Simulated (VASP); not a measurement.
Input of a VASP 6.6.1 run:

INCAR

```
ALGO     = Normal         # electronic algorithm
EDIFF    = 1E-7           # SCF threshold, eV
EDIFFG   = -0.01          # ionic threshold
ENCUT    = 500            # plane-wave cutoff, eV
GGA      = PE             # functional
GGA_COMPAT= F            
IBRION   = 2              # ionic algorithm
ISIF     = 3              # what is computed and relaxed
ISMEAR   = 0              # smearing method
LASPH    = T              # aspherical terms in the spheres
LCHARG   = F              # write CHGCAR
LREAL    = F              # projectors in reciprocal space
LWAVE    = F              # write WAVECAR
NELM     = 120            # most SCF steps
NELMIN   = 4            
NSW      = 100            # ionic steps
PREC     = Accurate       # precision mode
SIGMA    = 0.1            # smearing width, eV
```

Contents of KPOINTS:

```
k-points
0
Gamma
  12 12 12
```

The input POSCAR:

```
SiAs3
1.0
    0.0000000000      3.2798597884      3.2798597884
    3.2798597884      0.0000000000      3.2798597884
    3.2798597884      3.2798597884      0.0000000000
Si As
1 3
Direct
    0.0000000000      0.0000000000      0.0000000000
    0.5000000000      0.5000000000      0.5000000000
    0.2500000000      0.2500000000      0.2500000000
    0.7500000000      0.7500000000      0.7500000000
```

Potentials or basis: VASP PAW PBE potentials, release 64 (Si, As).

Launch:

```console
$ cat potpaw_PBE.64/Si/POTCAR potpaw_PBE.64/As/POTCAR > POTCAR
$ mpirun -np 1 vasp_std > vasp.out
```

(1) Predict the relaxed volume.

(2) What does it give for the relaxed cell?

(3) Estimate the space group after relaxing (to 0.1 Å).

Results:

(1) 18.07 Å³/atom.

(2) a = 4.676 Å, b = 4.676 Å, c = 4.676 Å, α = 60.00°, β = 60.00°, γ = 60.00°.

(3) Fm-3m (No. 225).

Caveat: the highest band isn't always empty, so the run may have too few bands.

Cost: the PBE cell relaxation behind this (4 atoms in its input) took 2 min on one MPI rank of Intel Xeon 8481C. The host was shared with other jobs.

Follow-up:

The output of the VASP run above holds a warning:

```
Your highest band is occupied at some k-points! Unless you are
performing a calculation for an insulator or semiconductor, without
unoccupied bands, you have included TOO FEW BANDS!! Please increase
the parameter NBANDS in file INCAR to ensure that the highest band
is unoccupied at all k-points. It is always recommended to include
a few unoccupied bands to accelerate the convergence of
molecular-dynamics runs (even for insulators or semiconductors),
since the presence of unoccupied bands improves wavefunction
prediction and helps to suppress 'band-crossings'.
```

With 13 bands the highest one wasn't always empty. A run without an empty band can't tell whether further states should be occupied, and if they should, its results are off.

The run was repeated with this line in the INCAR, all else as before:

```
NBANDS = 19
```

The warning no longer appears.

|  | first run | second run |
| --- | --- | --- |
| relaxed volume per atom (Å³) | 18.07 | 18.07 |
| relaxed length of the first cell vector (Å) | 4.676 | 4.676 |

Here the values hardly move, which could only be known by checking.

Both runs used VASP 6.6.1, the later one in a build with local bug fixes. The second took 95 s on one core of an Intel Xeon 6975P-C, on a shared host.
